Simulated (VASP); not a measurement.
# PbSe (Fm-3m) in VASP: a series of runs

PbSe is run at these levels: r2SCAN; tasks: dielectric tensor.

Program: VASP 6.6.1. These are calculated values, not measurements. Logs are shortened: lines on timing, memory, paths and dates and some standing lists are left out, and cuts for length are marked.

**1. The cell of the first run**

Symmetry: Fm-3m, No. 225, cubic system. The conventional cell has a = 6.239 Å, b = 6.239 Å, c = 6.239 Å, α = 90.00°, β = 90.00°, γ = 90.00°. Pb (site symmetry m-3m) has 6 Se at 3.12 Å within 4.1 Å. Se (site symmetry m-3m) has 6 Pb at 3.12 Å within 4.1 Å.

**2. Dielectric tensor, r2SCAN (strain +1.0%)**

INCAR

```
PREC = Accurate
ENCUT = 520
EDIFF = 1E-8
ISMEAR = 0
SIGMA = 0.01
LREAL = False
LASPH = True
NELM = 60
ALGO = Normal
ISIF = 2
LWAVE = False
LCHARG = False
METAGGA = R2SCAN
LMIXTAU = True
LCALCEPS = True
```

KPOINTS

```
regular mesh
0
Gamma
  6 6 6
```

POSCAR

```
PbSe
1.0
    0.0000000000      3.1195892417      3.1195892417
    3.1195892417      0.0000000000      3.1195892417
    3.1195892417      3.1195892417      0.0000000000
Pb Se
1 1
Direct
    0.0000000000      0.0000000000      0.0000000000
    0.5000000000      0.5000000000      0.5000000000
```

Potentials or basis: VASP PAW PBE potentials, release 64 (Pb_d, Se).

Started as:

```console
> cat potpaw_PBE.64/Pb_d/POTCAR potpaw_PBE.64/Se/POTCAR > POTCAR
> mpirun -np 1 vasp_std > vasp.out
```

OUTCAR:

```text
PREC = Accurate
   ENCUT = 520
   EDIFF = 1E-8
   ISMEAR = 0
   LREAL = False
   LASPH = True
   NELM = 60
   ISIF = 2
   METAGGA = R2SCAN

 ion  position               nearest neighbor table
   1  0.000  0.000  0.000-   2 3.12   2 3.12   2 3.12   2 3.12   2 3.12   2 3.12
   2  0.500  0.500  0.500-   1 3.12   1 3.12   1 3.12   1 3.12   1 3.12   1 3.12

  LATTYP: Found a face centered cubic cell.
 ALAT       =     6.2391784834

  Lattice vectors:

 A1 = (   0.0000000000,   3.1195892417,   3.1195892417)
 A2 = (   3.1195892417,   0.0000000000,   3.1195892417)
 A3 = (   3.1195892417,   3.1195892417,   0.0000000000)

Analysis of symmetry for initial positions (statically):
=====================================================================
 Subroutine PRICEL returns:
 Original cell was already a primitive cell.

 Routine SETGRP: Setting up the symmetry group for a
 face centered cubic supercell.

 Subroutine GETGRP returns: Found 48 space group operations
 (whereof 48 operations were pure point group operations)
 out of a pool of 48 trial point group operations.

The static configuration has the point symmetry O_h .

Analysis of symmetry for dynamics (positions and initial velocities):
=====================================================================
 Subroutine PRICEL returns:
 Original cell was already a primitive cell.

 Routine SETGRP: Setting up the symmetry group for a
 face centered cubic supercell.

 Subroutine GETGRP returns: Found 48 space group operations
 (whereof 48 operations were pure point group operations)
 out of a pool of 48 trial point group operations.

The dynamic configuration has the point symmetry O_h .

 Subroutine INISYM returns: Found 48 space group operations
 (whereof 48 operations are pure point group operations),
 and found     1 'primitive' translations

----------------------------------------------------------------------------------------

                                     Primitive cell

  volume of cell :      60.7187

  direct lattice vectors                    reciprocal lattice vectors
     0.000000000  3.119589242  3.119589242    -0.160277511  0.160277511  0.160277511
     3.119589242  0.000000000  3.119589242     0.160277511 -0.160277511  0.160277511
     3.119589242  3.119589242  0.000000000     0.160277511  0.160277511 -0.160277511

[... 133 lines left out ...]
 Fermi energy:         4.2290880517

 k-point     1 :       0.0000    0.0000    0.0000
  band No.  band energies     occupation
      1     -13.1638      2.00000
      2     -13.1637      2.00000
      3     -13.1637      2.00000
      4     -13.1575      2.00000
      5     -13.1574      2.00000
      6      -9.4438      2.00000
      7      -2.2337      2.00000
      8       2.4586      2.00000
      9       2.4587      2.00000
     10       2.4587      2.00000
     11   10000.0000      0.00000
     12   10000.0000      0.00000
     13   10000.0000      0.00000
     14   10000.0000      0.00000
[... 377 lines left out ...]
      1     -13.1904      2.00000
      2     -13.1660      2.00000
      3     -13.1603      2.00000
      4     -13.1475      2.00000
      5     -13.1409      2.00000
      6      -8.7971      2.00000
      7      -3.5696      2.00000
      8       1.9864      2.00000
      9       2.0258      2.00000
     10       2.9581      2.00000
     11   10000.0000      0.00000
     12   10000.0000      0.00000
     13   10000.0000      0.00000
     14   10000.0000      0.00000

 [... further k-points ...]

------------------------ aborting loop because EDIFF is reached ----------------------------------------

            Ionic dipole moment: p[ion]=(   -18.71754   -18.71754   -18.71754 ) |e| Angst

 Total electronic dipole moment: p[elc]=(     0.00034     0.00034     0.05117 ) |e| Angst

 MACROSCOPIC STATIC DIELECTRIC TENSOR (including local field effects)
 ------------------------------------------------------
          16.249354     0.000000    -0.000000
           0.000000    16.249354     0.000000
           0.000000     0.000000    16.249354
 ------------------------------------------------------

 PIEZOELECTRIC TENSOR (including local field effects) (e Angst)
          XX          YY          ZZ          XY          YZ          ZX
  --------------------------------------------------------------------------------
  x     0.00000     0.00000     0.00000     0.00000     0.00000     0.00000
  y     0.00000     0.00000     0.00000     0.00000     0.00000     0.00000
  z     0.00000     0.00000     0.00000     0.00000     0.00000     0.00000

 PIEZOELECTRIC TENSOR (including local field effects) (C/m^2)
          XX          YY          ZZ          XY          YZ          ZX
  --------------------------------------------------------------------------------
  x     0.00000     0.00000     0.00000     0.00000     0.00000     0.00000
  y     0.00000     0.00000     0.00000     0.00000     0.00000     0.00000
  z     0.00000     0.00000     0.00000     0.00000     0.00000     0.00000

 BORN EFFECTIVE CHARGES (including local field effects) (in |e|, cummulative output)
 ---------------------------------------------------------------------------------
 ion    1
    1     4.69669     0.00000    -0.00000
    2     0.00000     4.69669     0.00000
    3    -0.00000     0.00000     4.69669
 ion    2
    1    -4.69669    -0.00000    -0.00000
    2     0.00000    -4.69669    -0.00000
    3     0.00000    -0.00000    -4.69669

  FORCE on cell =-STRESS in cart. coord.  units (eV):
  Direction    XX          YY          ZZ          XY          YZ          ZX
  --------------------------------------------------------------------------------------
  -------------------------------------------------------------------------------------
  Total       -0.5520316     -0.5520316     -0.5520316      0.0000000      0.0000000     -0.0000000
  in kB      -14.5664015    -14.5664015    -14.5664015      0.0000000      0.0000000     -0.0000000
  external PRESSURE =     -14.5664015 kB  Pullay stress =       0.0000000 kB

 VOLUME and BASIS-vectors are now :
 -----------------------------------------------------------------------------
  energy-cutoff  :      520.00
  volume of cell :       60.72
      direct lattice vectors                 reciprocal lattice vectors
     0.000000000  3.119589242  3.119589242    -0.160277511  0.160277511  0.160277511
     3.119589242  0.000000000  3.119589242     0.160277511 -0.160277511  0.160277511
     3.119589242  3.119589242  0.000000000     0.160277511  0.160277511 -0.160277511

 POSITION                                       TOTAL-FORCE (eV/Angst)
 -----------------------------------------------------------------------------------
      0.00000      0.00000      0.00000        -0.000000      0.000000     -0.000000
      3.11959      3.11959      3.11959         0.000000     -0.000000      0.000000
 -----------------------------------------------------------------------------------
    total drift:                                0.000000      0.000000      0.000000

  FREE ENERGIE OF THE ION-ELECTRON SYSTEM (eV)
  ---------------------------------------------------
  free  energy   TOTEN  =       -71.9335708420 eV

  energy  without entropy=      -71.9335708420  energy(sigma->0) =      -71.93357084
```

OSZICAR:

```text
N       E                     dE             d eps       ncg     rms          rms(c)
DAV:   1     0.971582275382E+02    0.97158E+02   -0.98281E+03   448   0.148E+03
DAV:   2    -0.641102033888E+02   -0.16127E+03   -0.15786E+03   472   0.351E+02
[... lines left out ...]
DMP:  26    -0.719335707774E+02   -0.22439E-07   -0.19268E-07   952   0.206E-07   0.530E-07
DMP:  27    -0.719335707953E+02   -0.17892E-07   -0.15886E-07   952   0.170E-07   0.437E-07
DMP:  28    -0.719335708109E+02   -0.15586E-07   -0.13099E-07   952   0.140E-07   0.361E-07
DMP:  29    -0.719335708231E+02   -0.12214E-07   -0.10801E-07   952   0.116E-07   0.297E-07
DMP:  30    -0.719335708334E+02   -0.10232E-07   -0.89060E-08   952   0.953E-08   0.245E-07
DMP:  31    -0.719335708420E+02   -0.86229E-08   -0.73440E-08   952   0.786E-08   0.202E-07
   1 F= -.71933571E+02 E0= -.71933571E+02  d E =-.119526E-17
```

stdout:

```text
POSCAR found type information on POSCAR PbSe
 POSCAR found :  2 types and       2 ions
 scaLAPACK will be used
 -----------------------------------------------------------------------------
|                                                                             |
[... 109 lines left out ...]
|     all probability, you are too near to the onset of Zener tunneling.      |
|                                                                             |
|                                                                             |
|     Possible SOLUTIONS:                                                     |
|      ) Choose a smaller electric field.                                     |
|      ) Use a less dense grid of k-points.                                   |
|
```

Run time: 78 min. Hardware: 1 thread of AMD EPYC 9R45 (Zen 5), shared host; peak memory 0.4 GiB.

What came out:

```yaml
Band_gap_on_the_k_mesh: 0.76 eV
Electronic_dielectric_tensor_diagonal: 16.25
Born_charges_mean_of_the_diagonal: Pb +4.70; Se -4.70 e
```

Electronic dielectric tensor:
```
16.25  0.00  0.00
 0.00 16.25  0.00
 0.00  0.00 16.25
```

Born effective charge tensors (e):
atom 1, Pb
```
4.70 0.00 0.00
0.00 4.70 0.00
0.00 0.00 4.70
```
atom 2, Se
```
-4.70  0.00  0.00
 0.00 -4.70  0.00
 0.00  0.00 -4.70
```

Dipole moments of the cell (e·Å, modulo the quantum; the electronic one includes what the last applied field induces): ionic -18.718, -18.718, -18.718; electronic 0.000, 0.000, 0.051

Caveat: the cell differs from its parent crystal (strain +1.0%); the PAW data sets were made with another functional, which shifts forces and pressure a little; spin-orbit coupling is left out, which moves the levels of the heavy elements. A k mesh can miss the band edges.

**3. Dielectric tensor, r2SCAN (strain +2.0%)**

INCAR

```
SYSTEM = PbSe
  PREC = Accurate
  ENCUT = 520
  EDIFF = 1E-8
  ISMEAR = 0
  SIGMA = 0.01
  LREAL = .FALSE.
  LASPH = .TRUE.
  NELM = 60
  ALGO = Normal
  ISIF = 2
  LWAVE = .FALSE.
  LCHARG = .FALSE.
  METAGGA = R2SCAN
  LMIXTAU = .TRUE.
  LCALCEPS = .TRUE.
```

KPOINTS

```
regular mesh
0
G
  6 6 6
  0 0 0
```

POSCAR

```
PbSe
1.0
    0.0000000000      3.1504762639      3.1504762639
    3.1504762639      0.0000000000      3.1504762639
    3.1504762639      3.1504762639      0.0000000000
Pb Se
1 1
Direct
    0.0000000000      0.0000000000      0.0000000000
    0.5000000000      0.5000000000      0.5000000000
```

Potentials or basis: VASP PAW PBE potentials, release 64 (Pb_d, Se).

Started as:

```console
> cat potpaw_PBE.64/Pb_d/POTCAR potpaw_PBE.64/Se/POTCAR > POTCAR
> mpirun -np 1 vasp_std > vasp.out
```

OUTCAR:

```text
SYSTEM = PbSe
   PREC = Accurate
   ENCUT = 520
   EDIFF = 1E-8
   ISMEAR = 0
   LREAL = .FALSE.
   LASPH = .TRUE.
   NELM = 60
   ISIF = 2
   METAGGA = R2SCAN

 ion  position               nearest neighbor table
   1  0.000  0.000  0.000-   2 3.15   2 3.15   2 3.15   2 3.15   2 3.15   2 3.15
   2  0.500  0.500  0.500-   1 3.15   1 3.15   1 3.15   1 3.15   1 3.15   1 3.15

  LATTYP: Found a face centered cubic cell.
 ALAT       =     6.3009525278

  Lattice vectors:

 A1 = (   0.0000000000,   3.1504762639,   3.1504762639)
 A2 = (   3.1504762639,   0.0000000000,   3.1504762639)
 A3 = (   3.1504762639,   3.1504762639,   0.0000000000)

Analysis of symmetry for initial positions (statically):
=====================================================================
 Subroutine PRICEL returns:
 Original cell was already a primitive cell.

 Routine SETGRP: Setting up the symmetry group for a
 face centered cubic supercell.

 Subroutine GETGRP returns: Found 48 space group operations
 (whereof 48 operations were pure point group operations)
 out of a pool of 48 trial point group operations.

The static configuration has the point symmetry O_h .

Analysis of symmetry for dynamics (positions and initial velocities):
=====================================================================
 Subroutine PRICEL returns:
 Original cell was already a primitive cell.

 Routine SETGRP: Setting up the symmetry group for a
 face centered cubic supercell.

 Subroutine GETGRP returns: Found 48 space group operations
 (whereof 48 operations were pure point group operations)
 out of a pool of 48 trial point group operations.

The dynamic configuration has the point symmetry O_h .
[... 547 lines left out ...]
      6      -8.9455      2.00000
      7      -3.8421      2.00000
      8       1.7936      2.00000
      9       1.8261      2.00000
     10       2.6899      2.00000
     11   10000.0000      0.00000
     12   10000.0000      0.00000
     13   10000.0000      0.00000
     14   10000.0000      0.00000

 [... further k-points ...]

------------------------ aborting loop because EDIFF is reached ----------------------------------------

            Ionic dipole moment: p[ion]=(   -18.90286   -18.90286   -18.90286 ) |e| Angst

 Total electronic dipole moment: p[elc]=(     0.00028     0.00028     0.05067 ) |e| Angst

 MACROSCOPIC STATIC DIELECTRIC TENSOR (including local field effects)
 ------------------------------------------------------
          15.660162    -0.000000     0.000000
          -0.000000    15.660162    -0.000000
           0.000000    -0.000000    15.660162
 ------------------------------------------------------

 PIEZOELECTRIC TENSOR (including local field effects) (e Angst)
          XX          YY          ZZ          XY          YZ          ZX
  --------------------------------------------------------------------------------
  x     0.00000     0.00000     0.00000     0.00000     0.00000     0.00000
  y     0.00000     0.00000     0.00000     0.00000     0.00000     0.00000
  z     0.00000     0.00000     0.00000     0.00000     0.00000     0.00000

 PIEZOELECTRIC TENSOR (including local field effects) (C/m^2)
          XX          YY          ZZ          XY          YZ          ZX
  --------------------------------------------------------------------------------
  x     0.00000     0.00000     0.00000     0.00000     0.00000     0.00000
  y     0.00000     0.00000     0.00000     0.00000     0.00000     0.00000
  z     0.00000     0.00000     0.00000     0.00000     0.00000     0.00000

 BORN EFFECTIVE CHARGES (including local field effects) (in |e|, cummulative output)
 ---------------------------------------------------------------------------------
 ion    1
    1     4.70435    -0.00000     0.00000
    2    -0.00000     4.70435    -0.00000
    3    -0.00000     0.00000     4.70435
 ion    2
    1    -4.70435     0.00000    -0.00000
    2     0.00000    -4.70435     0.00000
    3     0.00000    -0.00000    -4.70435

  FORCE on cell =-STRESS in cart. coord.  units (eV):
  Direction    XX          YY          ZZ          XY          YZ          ZX
  --------------------------------------------------------------------------------------
  -------------------------------------------------------------------------------------
  Total       -1.0544362     -1.0544362     -1.0544362     -0.0000000      0.0000000      0.0000000
  in kB      -27.0129654    -27.0129654    -27.0129654     -0.0000000      0.0000000      0.0000000
  external PRESSURE =     -27.0129654 kB  Pullay stress =       0.0000000 kB

 VOLUME and BASIS-vectors are now :
 -----------------------------------------------------------------------------
  energy-cutoff  :      520.00
  volume of cell :       62.54
      direct lattice vectors                 reciprocal lattice vectors
     0.000000000  3.150476264  3.150476264    -0.158706163  0.158706163  0.158706163
     3.150476264  0.000000000  3.150476264     0.158706163 -0.158706163  0.158706163
     3.150476264  3.150476264  0.000000000     0.158706163  0.158706163 -0.158706163

 POSITION                                       TOTAL-FORCE (eV/Angst)
 -----------------------------------------------------------------------------------
      0.00000      0.00000      0.00000        -0.000000      0.000000     -0.000000
      3.15048      3.15048      3.15048         0.000000     -0.000000      0.000000
 -----------------------------------------------------------------------------------
    total drift:                                0.000000      0.000000      0.000000

  FREE ENERGIE OF THE ION-ELECTRON SYSTEM (eV)
  ---------------------------------------------------
  free  energy   TOTEN  =       -71.9102775568 eV

  energy  without entropy=      -71.9102775568  energy(sigma->0) =      -71.91027756
```

OSZICAR:

```text
N       E                     dE             d eps       ncg     rms          rms(c)
DAV:   1     0.971406551597E+02    0.97141E+02   -0.98110E+03   448   0.144E+03
DAV:   2    -0.621896846205E+02   -0.15933E+03   -0.15552E+03   466   0.363E+02
[... lines left out ...]
DMP:  22    -0.719102774788E+02   -0.28913E-07   -0.24388E-07   952   0.257E-07   0.680E-07
DMP:  23    -0.719102775016E+02   -0.22805E-07   -0.19552E-07   952   0.206E-07   0.545E-07
DMP:  24    -0.719102775203E+02   -0.18711E-07   -0.15685E-07   952   0.165E-07   0.437E-07
DMP:  25    -0.719102775351E+02   -0.14727E-07   -0.12585E-07   952   0.132E-07   0.351E-07
DMP:  26    -0.719102775475E+02   -0.12405E-07   -0.10099E-07   952   0.106E-07   0.282E-07
DMP:  27    -0.719102775568E+02   -0.93009E-08   -0.81046E-08   952   0.852E-08   0.226E-07
   1 F= -.71910278E+02 E0= -.71910278E+02  d E =-.154128E-17
```

Run time: 73 min. Hardware: 1 thread of AMD EPYC 9R45 (Zen 5), shared host; peak memory 0.41 GiB.

Results:

```
Band gap on the k mesh                  : 0.84 eV
Electronic dielectric tensor (diagonal) : 15.66
Born charges (mean of the diagonal)     : Pb +4.70; Se -4.70 e
```

Electronic dielectric tensor:
```
15.66  0.00  0.00
 0.00 15.66  0.00
 0.00  0.00 15.66
```

Born effective charge tensors (e):
atom 1, Pb
```
4.70 0.00 0.00
0.00 4.70 0.00
0.00 0.00 4.70
```
atom 2, Se
```
-4.70  0.00  0.00
 0.00 -4.70  0.00
 0.00  0.00 -4.70
```

Dipole moments of the cell (e·Å, modulo the quantum; the electronic one includes what the last applied field induces): ionic -18.903, -18.903, -18.903; electronic 0.000, 0.000, 0.051

Caveat: the cell differs from its parent crystal (strain +2.0%); the PAW data sets were made with another functional, which shifts forces and pressure a little; spin-orbit coupling is left out, which moves the levels of the heavy elements.

Refining the calculation:

There is a warning in the output of the VASP runs behind these results:

```
One or more components of EFIELD_PEAD are too large for comfort. In
all probability, you are too near to the onset of Zener tunneling.
Possible SOLUTIONS:
) Choose a smaller electric field.
) Use a less dense grid of k-points.
```

The finite field is too strong for this gap and k mesh. Near the onset of Zener tunnelling the polarised state is no longer stable, and the response needn't be linear. A weaker field also needs a tight EDIFF, as the signal shrinks with it.

Each run in the table below was done again with the change shown and all else as before. The warning no longer appears.

| run | change | quantity | first run | second run |
| --- | --- | --- | --- | --- |
| PbSe, r2SCAN, 6×6×6 mesh, input cell of 31.27 Å³ per atom | EFIELD_PEAD default → 0.002 0.002 0.002 | largest Born charge in size, mean of the diagonal (e) | 4.70 | 4.77 |
| PbSe, r2SCAN, 6×6×6 mesh, input cell of 30.36 Å³ per atom | EFIELD_PEAD default → 0.002 0.002 0.002 | largest Born charge in size, mean of the diagonal (e) | 4.70 | 4.76 |

The weaker fields' signals are nearer the noise of the electronic convergence, so the differences are a guide to the uncertainty rather than corrections.

All runs used VASP 6.6.1, the later ones in a build with local bug fixes that don't change this comparison. The second runs took 24 min to 62 min each on one core of an Intel Xeon, on a shared host.
